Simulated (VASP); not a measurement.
# Pb: surface energy and work function by face, part 4 of 5

How do surface energy, work function and relaxation of Pb depend on the face?

VASP 6.6.1; PBEsol; plane waves and PAW (Pb).

So far. Step 5 (Potential and states of the slab, 7 atoms, face Pb(111)): The vacuum level lies 3.71 eV above the Fermi level at the upper face; both faces agree, as the slab has next to no dipole. Step 6 (Relaxing the slab, 7 atoms, face Pb(100)): The run ended after 8 ionic steps, 0.049 eV below its first step, once the forces on the free atoms met EDIFFG = -0.03.

### 7. Potential and states of the slab, 7 atoms, face Pb(100)

The input, INCAR:

```
SYSTEM = Pb
PREC = Normal
ENCUT = 320
EDIFF = 1E-06
NELM = 120
ISMEAR = 1
SIGMA = 0.15
LREAL = .FALSE.
ALGO = Fast
GGA = PS
NBANDS = 21
LORBIT = 11
LWAVE = .FALSE.
LCHARG = .TRUE.
KPAR = 4
IDIPOL = 3
LDIPOL = .TRUE.
DIPOL = 0.5 0.5 0.5
LVHAR = .TRUE.
LVACPOTAV = .TRUE.
NEDOS = 1500
```

The input, POSCAR:

```
Pb
1.0
    3.4838553591      0.0000000000      0.0000000000
    0.0000000000      3.4838553591      0.0000000000
    0.0000000000      0.0000000000     29.7807464946
Pb
7
Direct
    0.0000000000      0.0000000000      0.2541420963
    0.5000000000      0.5000000000      0.3319875275
    0.0000000000      0.0000000000      0.4187246031
    0.5000000000      0.5000000000      0.5000000000
    0.0000000000      0.0000000000      0.5812753969
    0.5000000000      0.5000000000      0.6680124725
    0.0000000000      0.0000000000      0.7458579037
```

The input, KPOINTS:

```
Automatic mesh
0
Gamma
9 9 1
0 0 0
```

Potentials, in the order of the species: Pb (PBE family, release 64).

Command:

```console
> mpirun -np 4 vasp_std
```

Log:

```text
[... set-up lines as in an earlier step ...]
 entering main loop
       N       E                     dE             d eps       ncg     rms          rms(c)
DAV:   1     0.124087024432E+03    0.12409E+03   -0.63988E+03   630   0.653E+02
DAV:   2    -0.133468242078E+02   -0.13743E+03   -0.13333E+03   950   0.127E+02
DAV:   3    -0.269350316652E+02   -0.13588E+02   -0.13367E+02   777   0.471E+01
DAV:   4    -0.275708596663E+02   -0.63583E+00   -0.62634E+00   938   0.101E+01
DAV:   5    -0.275848389383E+02   -0.13979E-01   -0.13955E-01   897   0.161E+00    0.132E+01
RMM:   6    -0.275395054088E+02    0.45334E-01   -0.45682E-01   784   0.129E+00    0.787E+00
RMM:   7    -0.291797939243E+02   -0.16403E+01   -0.32589E+00   935   0.278E+00    0.559E+00
RMM:   8    -0.273735060959E+02    0.18063E+01   -0.15953E+00   882   0.198E+00    0.695E-01
RMM:   9    -0.273686628958E+02    0.48432E-02   -0.13715E-01   884   0.795E-01    0.466E-01
RMM:  10    -0.273691128898E+02   -0.44999E-03   -0.83984E-03   858   0.317E-01    0.393E-01
RMM:  11    -0.273693810744E+02   -0.26818E-03   -0.35067E-03   790   0.169E-01    0.665E-02
RMM:  12    -0.273694144943E+02   -0.33420E-04   -0.64090E-04   843   0.785E-02    0.668E-02
RMM:  13    -0.273694752979E+02   -0.60804E-04   -0.35163E-04   798   0.442E-02    0.240E-02
RMM:  14    -0.273695268112E+02   -0.51513E-04   -0.15639E-04   816   0.322E-02    0.182E-02
RMM:  15    -0.273695093514E+02    0.17460E-04   -0.14118E-04   789   0.300E-02    0.234E-02
RMM:  16    -0.273695215709E+02   -0.12220E-04   -0.19672E-05   764   0.142E-02    0.464E-03
RMM:  17    -0.273695797924E+02   -0.58221E-04   -0.32462E-05   786   0.148E-02    0.189E-02
RMM:  18    -0.273696118651E+02   -0.32073E-04   -0.12490E-05   710   0.926E-03    0.263E-03
RMM:  19    -0.273696439571E+02   -0.32092E-04   -0.58173E-06   686   0.544E-03    0.758E-03
RMM:  20    -0.273696612468E+02   -0.17290E-04   -0.16374E-06   556   0.336E-03    0.182E-03
RMM:  21    -0.273696727484E+02   -0.11502E-04   -0.44834E-07   391   0.174E-03    0.980E-04
RMM:  22    -0.273696782280E+02   -0.54796E-05   -0.33776E-07   383   0.164E-03    0.793E-04
RMM:  23    -0.273696796944E+02   -0.14664E-05   -0.11154E-07   306   0.127E-03    0.428E-04
RMM:  24    -0.273696798394E+02   -0.14500E-06   -0.83239E-09   217   0.101E-03
 [... a notice as in an earlier step ...]

   1 F= -.27369680E+02 E0= -.27369365E+02  d E =-.944648E-03
```

Run time: 10 s. Hardware: 4 MPI ranks of Intel Xeon 6975P-C (Granite Rapids), shared host; peak memory 0.78 GiB.

OUTCAR, selected parts (step 7):

```text
   NELECT =      28.0000    total number of electrons

 dipolmoment           0.000000      0.000000      0.000000 electrons x Angstroem

 E-fermi :   1.1860

 k-point     1 :       0.0000    0.0000    0.0000
  band No.  band energies     occupation
    ...
      6      -6.7558      2.00000
      7      -5.8535      2.00000
      8      -1.6631      2.00000
      9      -0.5273      2.00000
     10       0.9485      2.04763
     11       2.5595     -0.00000
     12       3.4317     -0.00000
     13       3.4317     -0.00000
     14       3.8163     -0.00000
     15       3.8163     -0.00000
    ...

  Total       -0.8857945     -0.8857945     -0.7835399      0.0000000      0.0000000      0.0000000
  in kB       -3.9263387     -3.9263387     -3.4730890      0.0000000      0.0000000      0.0000000
  external PRESSURE =      -3.7752555 kB  Pullay stress =       0.0000000 kB

 POSITION                                       TOTAL-FORCE (eV/Angst)
 -----------------------------------------------------------------------------------
      0.00000      0.00000      7.56854         0.000000     -0.000000      0.030728
      1.74193      1.74193      9.88684         0.000000      0.000000      0.024629
      0.00000      0.00000     12.46993        -0.000000     -0.000000      0.016661
      1.74193      1.74193     14.89037        -0.000000     -0.000000     -0.000000
      0.00000      0.00000     17.31082         0.000000     -0.000000     -0.016661
      1.74193      1.74193     19.89391        -0.000000      0.000000     -0.024629
      0.00000      0.00000     22.21221        -0.000000     -0.000000     -0.030728
 -----------------------------------------------------------------------------------
    total drift:                               -0.000000      0.000000      0.000000

  FREE ENERGIE OF THE ION-ELECTRON SYSTEM (eV)
  ---------------------------------------------------
  free  energy   TOTEN  =       -27.3696798394 eV

  energy  without entropy=      -27.3687351913  energy(sigma->0) =      -27.36936496

 vacuum level on the upper side and lower side of the slab         5.103         5.103

[... 8 parts as in an earlier step ...]

[... 9 further parts left out ...]
```

This step gave:

* electronic cycles: 24
* vacuum levels: 5.103, 5.103 eV
* work functions of the upper and lower face: 3.917, 3.917 eV

The planar average of the electrostatic potential oscillates, so the rows of the table below give means over windows of 2.45 Å about each position, cut where the curve ends. Its maxima inside the range that stand out by 2 % of the span (Å: eV): 8.7: -1.28, 11.2: 0.678, 13.7: -0.428, 16.1: -0.428, 18.6: 0.678, 21.1: -1.28. Its minima: 7.6: -8.61, 9.9: -8.64, 12.4: -8.64, 14.9: -8.66, 17.3: -8.64, 19.9: -8.64, 22.2: -8.61.

Zero at the Fermi level. Table of planar average of the electrostatic potential by height; means over each step:

```
height (Å)  planar average of the electrostatic potential (eV)
      1.23                                                3.92
      3.68                                                3.91
      6.12                                               0.516
      8.58                                               -5.57
     11.03                                               -4.27
     13.47                                               -5.06
     15.93                                               -5.06
     18.38                                               -4.28
     20.83                                               -5.55
     23.28                                               -1.39
     25.73                                                3.89
     28.18                                                3.92
```

Density of states in the PAW spheres, an atom over height of the layer and energy from the Fermi level.

Values in states/eV, 22 rows by 7 columns, each cell a mean:
```
 0.517  0.304  0.415  0.314  0.415  0.304  0.517
 0.448  0.244  0.395  0.319  0.395  0.244  0.448
 0.468  0.372  0.408  0.461  0.408  0.372  0.468
 0.328  0.294  0.316  0.328  0.316  0.294  0.328
 0.434  0.395  0.258  0.263  0.258  0.395  0.434
 0.443  0.448  0.369  0.353  0.369  0.448  0.443
 0.526  0.531  0.446  0.569  0.446  0.531  0.526
 0.480  0.701  0.661  0.624  0.661  0.701  0.480
 0.234  0.353  0.309  0.297  0.309  0.353  0.234
 0.210  0.323  0.338  0.362  0.338  0.323  0.210
 0.040  0.061  0.108  0.117  0.108  0.061  0.040
 0.047  0.072  0.131  0.140  0.131  0.072  0.047
 0.000  0.000 -0.001 -0.001 -0.001  0.000  0.000
 0.000  0.000  0.000  0.000  0.000  0.000  0.000
 0.000  0.000  0.000  0.000  0.000  0.000  0.000
 0.000  0.000  0.000  0.000  0.000  0.000  0.000
 0.000  0.000  0.000  0.000  0.000  0.000  0.000
 0.018  0.014  0.009  0.012  0.009  0.014  0.018
 0.316  0.355  0.366  0.398  0.366  0.355  0.316
 0.576  0.670  0.705  0.732  0.705  0.670  0.576
 0.664  0.650  0.335  0.424  0.335  0.650  0.664
 0.744  0.655  0.613  0.603  0.613  0.655  0.744
```
Columns: height of the layer (Å) from 7.6 to 22.2 (not evenly spaced); rows upwards: energy from the Fermi level (eV) from -7.9 to 0.5.

Valence density in the ca plane at fractional y = 0.000, with atoms of Pb within 0.2 Å of it. It is the smooth field of the valence electrons, not physical close to the nuclei.

Ten even steps from '0' (0.00 e/Å³) to '9' (0.24 e/Å³), each cell a mean:
```
79745885322236885589632223478646984100000000
58988974322235798898532223468889963100000000
46888754333334578876433333456888641000000000
33555443344433445543333444444555321000000000
33444433344433344443333444444444321000000000
34677643334333467764333344445676531000000000
57999864333334689997432233458999852100000000
69877985322235897799632223478768973100000000
79634885322236874379732223478435984100000000
```
Columns run along c (16.0 Å, from fractional 0.38 to 0.91 of the cell), rows up along a (3.5 Å). Atoms in or near the plane, at fractional coordinates: Pb at (0.42, 0.00), Pb at (0.58, 0.00), Pb at (0.75, 0.00).

The map of layer states is cut here 0.5 eV above the Fermi level, so it leaves out the states above that.

The vacuum level lies 3.92 eV above the Fermi level at the upper face; both faces agree, as the slab has next to no dipole.

The program found no field-free point at its default tolerance, but its printed level agrees with the flat part of the planar average.

On this mesh the fine structure of the density of states is sampling noise, and high empty states may be cut by the number of bands.

### 8. Relaxing the slab, 9 atoms, face Pb(110)

System of this step: Pb(110). The cell holds 9 atoms: 9 Pb. Its edges and angles: a = 4.927 Å, b = 3.484 Å, c = 28.935 Å, α = 90.0°, β = 90.0°, γ = 90.0°. It derives from Pb. 9 layers of fcc Pb, cut at this functional's lattice. Vacuum lies along c.

The input, INCAR:

```
SYSTEM = Pb
PREC = Normal
ENCUT = 320
EDIFF = 1E-05
NELM = 120
ISMEAR = 1
SIGMA = 0.15
LREAL = .FALSE.
ALGO = Fast
GGA = PS
NBANDS = 27
LORBIT = 11
LWAVE = .FALSE.
LCHARG = .FALSE.
KPAR = 4
IBRION = 2
NSW = 40
ISIF = 2
EDIFFG = -0.03
POTIM = 0.4
MAXMIX = 40
```

The input, POSCAR:

```
Pb
1.0
    4.9269154982      0.0000000000      0.0000000000
    0.0000000000      3.4838553591      0.0000000000
    0.0000000000      0.0000000000     28.9354214364
Pb
9
Direct
    0.0000000000      0.0000000000      0.2591978800
    0.5000000000      0.5000000000      0.3193984100
    0.0000000000      0.0000000000      0.3795989400
    0.5000000000      0.5000000000      0.4397994700
    0.0000000000      0.0000000000      0.5000000000
    0.5000000000      0.5000000000      0.5602005300
    0.0000000000      0.0000000000      0.6204010600
    0.5000000000      0.5000000000      0.6806015900
    0.0000000000      0.0000000000      0.7408021200
```

The input, KPOINTS:

```
Automatic mesh
0
Gamma
6 9 1
0 0 0
```

Command:

```console
> mpirun -np 4 vasp_std
```

Log:

```text
[banner, memory and clock lines left out]
running    4 mpi-ranks, on    1 nodes
[...]
[... a notice as in an earlier step ...]

 LDA part: xc-table for (Slater+PW92), standard interpolation
 POSCAR, INCAR and KPOINTS ok, starting setup
[...]
entering main loop
       N       E                     dE             d eps       ncg     rms          rms(c)
DAV:   1     0.160346890344E+03    0.16035E+03   -0.82447E+03  1080   0.655E+02
DAV:   2    -0.149159502800E+02   -0.17526E+03   -0.16862E+03  1544   0.125E+02
DAV:   3    -0.342016879623E+02   -0.19286E+02   -0.19028E+02  1274   0.487E+01
DAV:   4    -0.351923316367E+02   -0.99064E+00   -0.98382E+00  1621   0.112E+01
[...]
RMM:  20    -0.348753831942E+02   -0.13567E-04   -0.79469E-07   387   0.326E-03    0.216E-03
RMM:  21    -0.348753950479E+02   -0.11854E-04   -0.92620E-07   403   0.328E-03    0.722E-04
RMM:  22    -0.348753983223E+02   -0.32744E-05   -0.37959E-07   367   0.297E-03
   1 F= -.34875398E+02 E0= -.34873001E+02  d E =-.348754E+02
[... from here on, the cycles between the ionic steps are left out ...]
   2 F= -.34907014E+02 E0= -.34904712E+02  d E =-.316156E-01
   3 F= -.34981419E+02 E0= -.34979688E+02  d E =-.106021E+00
   4 F= -.35017908E+02 E0= -.35017286E+02  d E =-.142510E+00
   5 F= -.35025050E+02 E0= -.35024591E+02  d E =-.149652E+00
   6 F= -.35025280E+02 E0= -.35024835E+02  d E =-.149882E+00
   7 F= -.35027149E+02 E0= -.35026545E+02  d E =-.186901E-02
   8 F= -.35029698E+02 E0= -.35028390E+02  d E =-.441746E-02
   9 F= -.35030208E+02 E0= -.35028906E+02  d E =-.510424E-03
[...]
trial-energy change:   -0.000510  1 .order   -0.000505   -0.000563   -0.000446
 step:  15.5997(harm= 18.8424)  dis= 0.02475  next Energy=   -35.031058 (dE=-0.136E-02)
 reached required accuracy - stopping structural energy minimisation
```

Wall time 67 s (4 MPI ranks); peak memory 1.1 GiB.

From OUTCAR (step 8):

```text
  Total       -0.4606599     -1.5834434     -0.6209389     -0.0000000      0.0000000      0.0000000
  in kB       -1.4860246     -5.1079669     -2.0030620     -0.0000000      0.0000000      0.0000000
  external PRESSURE =      -2.8656845 kB  Pullay stress =       0.0000000 kB

 POSITION                                       TOTAL-FORCE (eV/Angst)
 -----------------------------------------------------------------------------------
      0.00000      0.00000      7.68788         0.000000      0.000000      0.024475
      2.46346      1.74193      9.14709         0.000000      0.000000      0.018784
      0.00000      0.00000     10.95247         0.000000      0.000000      0.005034
      2.46346      1.74193     12.65509        -0.000000      0.000000      0.015500
      0.00000      0.00000     14.46771         0.000000      0.000000      0.000000
      2.46346      1.74193     16.28033        -0.000000     -0.000000     -0.015500
      0.00000      0.00000     17.98295         0.000000      0.000000     -0.005034
      2.46346      1.74193     19.78833         0.000000      0.000000     -0.018784
      0.00000      0.00000     21.24754         0.000000      0.000000     -0.024475
 -----------------------------------------------------------------------------------
    total drift:                               -0.000000      0.000000      0.000000

  FREE ENERGIE OF THE ION-ELECTRON SYSTEM (eV)
  ---------------------------------------------------
  free  energy   TOTEN  =       -35.0302081933 eV

  energy  without entropy=      -35.0263006602  energy(sigma->0) =      -35.02890568

[... 1 part as in an earlier step ...]

[... 3 further parts left out ...]
[key lines of the parts left out:]
E-fermi :   0.9239
```

The run keeps the 8 symmetry operations of its start, so it cannot find a distortion of lower symmetry.

The steps of the relaxation:

```
step  energy less that of the first step (eV)  largest force (eV/Å)
   1                                   0.0000                0.5244
   2                                  -0.0316                0.4791
   3                                  -0.1060                0.3212
   4                                  -0.1425                0.1743
   5                                  -0.1497                0.0740
   6                                  -0.1499                0.0735
   7                                  -0.1518                0.0526
   8                                  -0.1543                0.0353
   9                                  -0.1548                0.0245
```

The atoms that moved most (Å):

```
atom     dx     dy      dz  length
 Pb1  0.000  0.000   0.188   0.188
 Pb9  0.000  0.000  -0.188   0.188
 Pb8  0.000  0.000   0.095   0.095
 Pb2  0.000  0.000  -0.095   0.095
 Pb6  0.000  0.000   0.071   0.071
 Pb4  0.000  0.000  -0.071   0.071
 Pb7  0.000  0.000   0.031   0.031
 Pb3  0.000  0.000  -0.031   0.031
```

The relaxed structure:

```cif
data_structure
_symmetry_space_group_name_H-M 'P 1'
_symmetry_Int_Tables_number 1
_cell_length_a 4.9269
_cell_length_b 3.4839
_cell_length_c 28.9354
_cell_angle_alpha 90.000
_cell_angle_beta 90.000
_cell_angle_gamma 90.000
_cell_volume 496.67
loop_
_atom_site_label
_atom_site_type_symbol
_atom_site_fract_x
_atom_site_fract_y
_atom_site_fract_z
_atom_site_occupancy
Pb1 Pb 0.00000 0.00000 0.26569 1
Pb2 Pb 0.50000 0.50000 0.31612 1
Pb3 Pb 0.00000 0.00000 0.37851 1
Pb4 Pb 0.50000 0.50000 0.43736 1
Pb5 Pb 0.00000 0.00000 0.50000 1
Pb6 Pb 0.50000 0.50000 0.56264 1
Pb7 Pb 0.00000 0.00000 0.62149 1
Pb8 Pb 0.50000 0.50000 0.68388 1
Pb9 Pb 0.00000 0.00000 0.73431 1
```

The run ended after 9 ionic steps, 0.155 eV below its first step, once the forces on the free atoms met EDIFFG = -0.03.

### Rerun: too few bands

The run discussed here is shown in an earlier part, not in this one.

The log of the work-function run of Pb at PBEsol with 48.15 Å³ of cell an atom has this warning:

```text
 -----------------------------------------------------------------------------
|                                                                             |
|           W    W    AA    RRRRR   N    N  II  N    N   GGGG   !!!           |
|           W    W   A  A   R    R  NN   N  II  NN   N  G    G  !!!           |
|           W    W  A    A  R    R  N N  N  II  N N  N  G       !!!           |
|           W WW W  AAAAAA  RRRRR   N  N N  II  N  N N  G  GGG   !            |
|           WW  WW  A    A  R   R   N   NN  II  N   NN  G    G                |
|           W    W  A    A  R    R  N    N  II  N    N   GGGG   !!!           |
|                                                                             |
|     Your highest band is occupied at some k-points! Unless you are          |
|     performing a calculation for an insulator or semiconductor, without     |
|     unoccupied bands, you have included TOO FEW BANDS!! Please increase     |
|     the parameter NBANDS in file INCAR to ensure that the highest band      |
|     is unoccupied at all k-points. It is always recommended to include      |
|     a few unoccupied bands to accelerate the convergence of                 |
|     molecular-dynamics runs (even for insulators or semiconductors),        |
|     since the presence of unoccupied bands improves wavefunction            |
|     prediction and helps to suppress 'band-crossings'.                      |
|                                                                             |
 -----------------------------------------------------------------------------
```

With 21 bands, the top one holds electrons at some k points. With no empty band above it, the run can't tell whether further states should hold some too. If they should, the Fermi level and all that follows from it are off.

The log of the same run has this warning:

```text
 -----------------------------------------------------------------------------
|                                                                             |
|           W    W    AA    RRRRR   N    N  II  N    N   GGGG   !!!           |
|           W    W   A  A   R    R  NN   N  II  NN   N  G    G  !!!           |
|           W    W  A    A  R    R  N N  N  II  N N  N  G       !!!           |
|           W WW W  AAAAAA  RRRRR   N  N N  II  N  N N  G  GGG   !            |
|           WW  WW  A    A  R   R   N   NN  II  N   NN  G    G                |
|           W    W  A    A  R    R  N    N  II  N    N   GGGG   !!!           |
|                                                                             |
|     Did not find any points to average over, which means that no vacuum     |
|     field-free region was found. Please increase the size of  your cell     |
|     in the dimension of the dipole correction to obtain accurate            |
|     workfunction values.                                                    |
|                                                                             |
 -----------------------------------------------------------------------------
```

Levels are measured from the potential in the vacuum, so it has to be flat there. Widening the vacuum shows whether it was wide enough.

The rerun has more bands and has 16 Å more vacuum, with the slab unchanged. Changes to INCAR:

```diff
-NBANDS = 21
+NBANDS = 40
```

The runs of the test:

| run | bands | cell height (Å) | work function, upper face (eV) | wall time |
| --- | --- | --- | --- | --- |
| first run | 21 | 32.1 | 3.706 | 12 s |
| the same again | 21 | 32.1 | 3.706 | 34 s |
| test | 32 | 40.1 | 3.706 | 46 s |
| rerun | 40 | 48.1 | 3.706 | 70 s |

The last two rows agree within 0.001 eV, so these results are converged in these settings to about that. The warning on the bands is gone from the rerun's log. The warning on the vacuum is gone from the rerun's log. The first run was on 4 MPI ranks of Intel Xeon 6975P-C (Granite Rapids), shared host. The new runs used another build of VASP 6.6.1, on 4 MPI ranks of AMD EPYC (Zen 3) in a virtual machine, shared host.

The tabulated results hardly change.

[end of part 4 of 5]

[Lines on the potential files, build, host, timing and source positions are cut from VASP's logs without a mark.]

[Logs are printed without paths, hosts, clocks, repeated set-up lines and the standing remarks that a program may print on its own settings, such as how far it seeks lower states.]

[Hosts, paths, dates, database ids (printed as entryN), source tags and the programs' standing remarks are cut or masked in the printed files.]

[Runs that stopped without an error message from VASP are left out.]

[In band tables of VASP the shares of atoms and orbitals are scaled to a sum of 1 inside the atoms' spheres.]
